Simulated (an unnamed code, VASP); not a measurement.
# ZrSe2: VASP beside the unnamed code, part 2 of 2

Aim: how closely do two programs agree when they are given the same cell, functional and k mesh? Of the first pair: The structure shown is the start of the unnamed-code relaxation below; VASP solves that cell, so the two are compared at the walk's first step.

VASP 6.6.1 and the unnamed code.

So far: The starting structure; the unnamed code: relaxation, PBE; VASP: single point, PBE, start cell, pair 1.

## (3) VASP: single point, PBE, start cell, pair 1 (continued)

Level of this step: PBE; plane waves and PAW (Zr_sv, Se) (VASP).

Numbers of over 12 decimals in the logs are rounded to 6 here.

OUTCAR, selected parts (step 3):

```text
ion  position               nearest neighbor table
   1  0.333  0.667  0.316-   3 2.64   2 2.64   2 2.64   3 2.64   3 2.64   2 2.64
   2  0.000  0.000  0.369-   1 2.64   1 2.64   1 2.64
   3  0.667  0.333  0.264-   1 2.64   1 2.64   1 2.64

  LATTYP: Found a hexagonal cell.
 ALAT       =     3.6553400000
 C/A-ratio  =     8.2443036763

 Subroutine GETGRP returns: Found 12 space group operations
 (whereof  6 operations were pure point group operations)

The static configuration has the point symmetry C_3v.
 The point group associated with its full space group is D_3d.

 Found     10 irreducible k-points:

   k-points           NKPTS =     10   k-points in BZ     NKDIM =     10   number of bands    NBANDS=     18

   dimension x,y,z NGX =    24 NGY =   24 NGZ =  200
   dimension x,y,z NGXF=    48 NGYF=   48 NGZF=  400

   ENCUT  =  400.0 eV  29.40 Ry    5.42 a.u.   5.96  5.96 49.14*2*pi/ulx,y,z

   NELECT =      24.0000    total number of electrons

 k-points in reciprocal lattice and weights: Automatic mesh
   0.00000000  0.00000000  0.00000000       0.016
   0.12500000  0.00000000  0.00000000       0.094
   0.25000000  0.00000000  0.00000000       0.094
   0.37500000 -0.00000000  0.00000000       0.094
   0.50000000  0.00000000  0.00000000       0.047
   0.12500000  0.12500000  0.00000000       0.094
   0.25000000  0.12500000  0.00000000       0.188
   0.37500000  0.12500000  0.00000000       0.188
   0.25000000  0.25000000  0.00000000       0.094
   0.37500000  0.25000000  0.00000000       0.094

 dipolmoment           0.000000      0.000000      0.000004 electrons x Angstroem

 average (electrostatic) potential at core
       1 -87.4166       2 -60.9470       3 -60.9470

 E-fermi :  -3.1022

 k-point     1 :       0.0000    0.0000    0.0000
  band No.  band energies     occupation
    ...
      8      -5.8529      2.00000
      9      -5.8529      2.00000
     10      -4.6901      2.00000
     11      -3.1665      1.56717
     12      -3.1665      1.56717
     13      -2.1254      0.00000
     14      -2.1254      0.00000
     15      -1.6703      0.00000
     16       1.3279      0.00000
     17       1.4725      0.00000
    ...

 k-point     2 :       0.1250    0.0000    0.0000
  band No.  band energies     occupation
    ...
      8      -6.3556      2.00000
      9      -5.7747      2.00000
     10      -4.4014      2.00000
     11      -4.2676      2.00000
     12      -3.7144      1.99999
     13      -2.1168      0.00000
     14      -1.5237      0.00000
     15      -1.2932      0.00000
     16       0.6793      0.00000
     17       1.3725      0.00000
    ...

 k-point     3 :       0.2500    0.0000    0.0000
  band No.  band energies     occupation
    ...
      8      -6.7633      2.00000
      9      -6.0516      2.00000
     10      -5.6864      2.00000
     11      -4.2359      2.00000
     12      -4.2358      2.00000
     13      -2.5315      0.00002
     14      -0.8712      0.00000
     15      -0.7569      0.00000
     16       0.6081      0.00000
     17       1.4103      0.00000
    ...

  Total        3.6612077      3.6612070      2.2766784      0.0000000      0.0000000      0.0000000
  in kB       16.8215898     16.8215866     10.4603051      0.0000000      0.0000000      0.0000000
  external PRESSURE =      14.7011605 kB  Pullay stress =       0.0000000 kB

  energy-cutoff  :      400.00
  volume of cell :      348.71
      direct lattice vectors                 reciprocal lattice vectors
     3.655340000  0.000000000  0.000000000     0.273572363  0.157947092  0.000000000
    -1.827670000  3.165617000  0.000000000     0.000000000  0.315894184  0.000000000
     0.000000000  0.000000000 30.135733000     0.000000000  0.000000000  0.033183198

 POSITION                                       TOTAL-FORCE (eV/Angst)
 -----------------------------------------------------------------------------------
     -0.00000      2.11041      9.53222        -0.000000      0.000000      0.000000
      0.00000      0.00000     11.11615        -0.000000     -0.000000      0.733306
      1.82767      1.05521      7.94829         0.000000     -0.000000     -0.733306
 -----------------------------------------------------------------------------------
    total drift:                                0.000000     -0.001257      0.000233

  FREE ENERGIE OF THE ION-ELECTRON SYSTEM (eV)
  ---------------------------------------------------
  free  energy   TOTEN  =       -19.4480404794 eV

  energy  without entropy=      -19.4440965437  energy(sigma->0) =      -19.44606851

 vacuum level on the upper side and lower side of the slab         2.133         2.133

 total charge
# of ion       s       p       d       tot
------------------------------------------
    1        2.177   6.023   1.536   9.736
    2        1.464   2.429   0.032   3.925
    3        1.464   2.429   0.032   3.925
--------------------------------------------------
tot          5.106  10.880   1.600  17.586

[... 3 further parts left out ...]
```

The gap is read on the k-mesh alone, so it is an upper bound where the band edges lie off the mesh.

## (4) Comparison

Known differences besides the potentials themselves: the unnamed code cuts the interaction across the vacuum, VASP repeats the sheet with a dipole correction (LDIPOL); the data sets hold 44 valence electrons in the unnamed code (on its default PAW (the set named soft_2) files) and 24 in VASP; the cutoff is 420 eV in the unnamed code and 400 eV in VASP. Total energies have different zeros and are not compared.

Forces (eV/Å; atoms numbered as in POSCAR):

| atom | unnamed code x, y, z | VASP x, y, z |
| --- | --- | --- |
| Zr1 | 0.000, 0.000, 0.000 | 0.000, 0.000, 0.000 |
| Se2 | 0.000, 0.000, 0.709 | 0.000, 0.000, 0.733 |
| Se3 | 0.000, 0.000, -0.709 | 0.000, 0.000, -0.733 |

The forces differ by 11 meV/Å r.m.s., which is 3.3 % of the r.m.s. force of 0.346 eV/Å (both taken over all components). Where the cell holds vacuum, a pressure given here is an average over it and none of the material.

## (5) the unnamed code: relaxation, PBE

This run makes the geometry at which the two programs are then compared.

The structure compared here is the end of the unnamed-code relaxation.

This is the run of step 2 again, met here at its other cell.

## (6) VASP: single point, PBE, relaxed cell, pair 2

The same cell, functional, mesh and smearing now go to VASP, with its own data sets.

The input, INCAR:

```
SYSTEM = ZrSe2
PREC = Accurate
ENCUT = 400
EDIFF = 1E-06
NELM = 120
ISMEAR = -1
SIGMA = 0.05
LREAL = .FALSE.
ALGO = Normal
GGA = PE
NBANDS = 18
LASPH = .TRUE.
LORBIT = 11
LWAVE = .FALSE.
LCHARG = .FALSE.
ISIF = 2
LDIPOL = .TRUE.
IDIPOL = 3
DIPOL = 0.5 0.5 0.316
LVHAR = .TRUE.
GGA_COMPAT = .FALSE.
EFERMI = MIDGAP
NELMDL = -8
KPAR = 2
```

The input, POSCAR:

```
ZrSe2
1.0
    3.8009539186      0.0000000000      0.0000000000
   -1.9004769593      3.2917226521      0.0000000000
    0.0000000000      0.0000000000     30.1357331567
Zr Se
1 2
Direct
    0.3333333333      0.6666666667      0.3163095701
    0.0000000000      0.0000000000      0.3687715374
    0.6666666667      0.3333333333      0.2638476028
```

The input, KPOINTS:

```
Automatic mesh
0
Gamma
8 8 1
0 0 0
```

Potentials, in the order of the species: Zr_sv and Se (PBE family, release 64).

The run is started by

```
mpirun -np 2 vasp_std
```

What it wrote:

```text
[... set-up lines as in an earlier step ...]
 entering main loop
       N       E                     dE             d eps       ncg     rms          rms(c)
DAV:   1     0.131598694202E+03    0.13160E+03   -0.91591E+03   480   0.784E+02
DAV:   2    -0.356107113639E+01   -0.13516E+03   -0.13189E+03   480   0.183E+02
DAV:   3    -0.207784968672E+02   -0.17217E+02   -0.17181E+02   660   0.579E+01
DAV:   4    -0.212883889931E+02   -0.50989E+00   -0.50910E+00   540   0.861E+00
[...]
DAV:  23    -0.195905289007E+02   -0.41432E-05   -0.11264E-07   382   0.842E-04    0.152E-04
DAV:  24    -0.195905301769E+02   -0.12762E-05   -0.23479E-08   324   0.415E-04    0.184E-04
DAV:  25    -0.195905308003E+02   -0.62341E-06   -0.64030E-09   300   0.268E-04
   1 F= -.19590531E+02 E0= -.19590360E+02  d E =-.340875E-03
```

Hardware: 2 MPI ranks of Intel Xeon 6975P-C (Granite Rapids), shared host.

Parts of OUTCAR (step 6):

```text
  Total        0.0091057      0.0091057      0.0119116      0.0000000      0.0000000      0.0000000
  in kB        0.0386925      0.0386925      0.0506156      0.0000000      0.0000000      0.0000000
  external PRESSURE =       0.0426669 kB  Pullay stress =       0.0000000 kB

 POSITION                                       TOTAL-FORCE (eV/Angst)
 -----------------------------------------------------------------------------------
     -0.00000      2.19448      9.53222        -0.000000      0.000000      0.000000
      0.00000      0.00000     11.11320         0.000000      0.000000      0.017419
      1.90048      1.09724      7.95124         0.000000     -0.000000     -0.017419
 -----------------------------------------------------------------------------------
    total drift:                                0.000000     -0.000000      0.000022

  FREE ENERGIE OF THE ION-ELECTRON SYSTEM (eV)
  ---------------------------------------------------
  free  energy   TOTEN  =       -19.5905308003 eV

  energy  without entropy=      -19.5901899252  energy(sigma->0) =      -19.59036036

[... 1 part as in an earlier step ...]

[... 2 further parts left out ...]
[key lines of the parts left out:]
E-fermi :  -3.3784
```

## (7) Differences

What differs besides the data sets and the points named for the pairs above, as far as they apply: the data sets hold 44 valence electrons in the unnamed code (on its default PAW (the set named soft_2) files) and 24 in VASP. Total energies have different zeros and are not compared.

The two programs side by side:

| quantity | unnamed code | VASP | difference |
| --- | --- | --- | --- |
| gap on the k mesh (eV) | 0.507 | 0.506 | +0.001 |

The largest component of a force difference here is 18 meV/Å. A gap on the mesh is an upper bound, since the band edges may lie between its points. Where the cell holds vacuum, a pressure given here is an average over it and none of the material.

## (8) What came out

```json
{
 "r.m.s. force difference (single point, PBE, start cell, pair 1)": "3.3 % of the r.m.s. force",
 "difference in gap on the k mesh (single point, PBE, relaxed cell, pair 2)": "0.0010 eV",
 "r.m.s. force difference (single point, PBE, relaxed cell, pair 2)": "8.3 meV/Å"
}
```

What this shows: The r.m.s. force difference is 3.3 % of the r.m.s. force (single point, PBE, start cell, pair 1), beyond the 3 % picked in this series as the mark of a large difference. The data sets hold unlike numbers of valence electrons (44 in the unnamed code and 24 in VASP), so part of the differences may come from the potentials. Such differences can come from data sets, numerical settings and the points named under the comparisons, not from the functional's error against experiment.

[Lines on the potential files, build, host, timing and source positions are cut from VASP's logs without a mark.]

[Logs are printed without paths, hosts, clocks, repeated set-up lines and the standing remarks that a program may print on its own settings, such as how far it seeks lower states.]

[Hosts, paths, dates, database ids (printed as entryN), source tags and the programs' standing remarks are cut or masked in the printed files.]
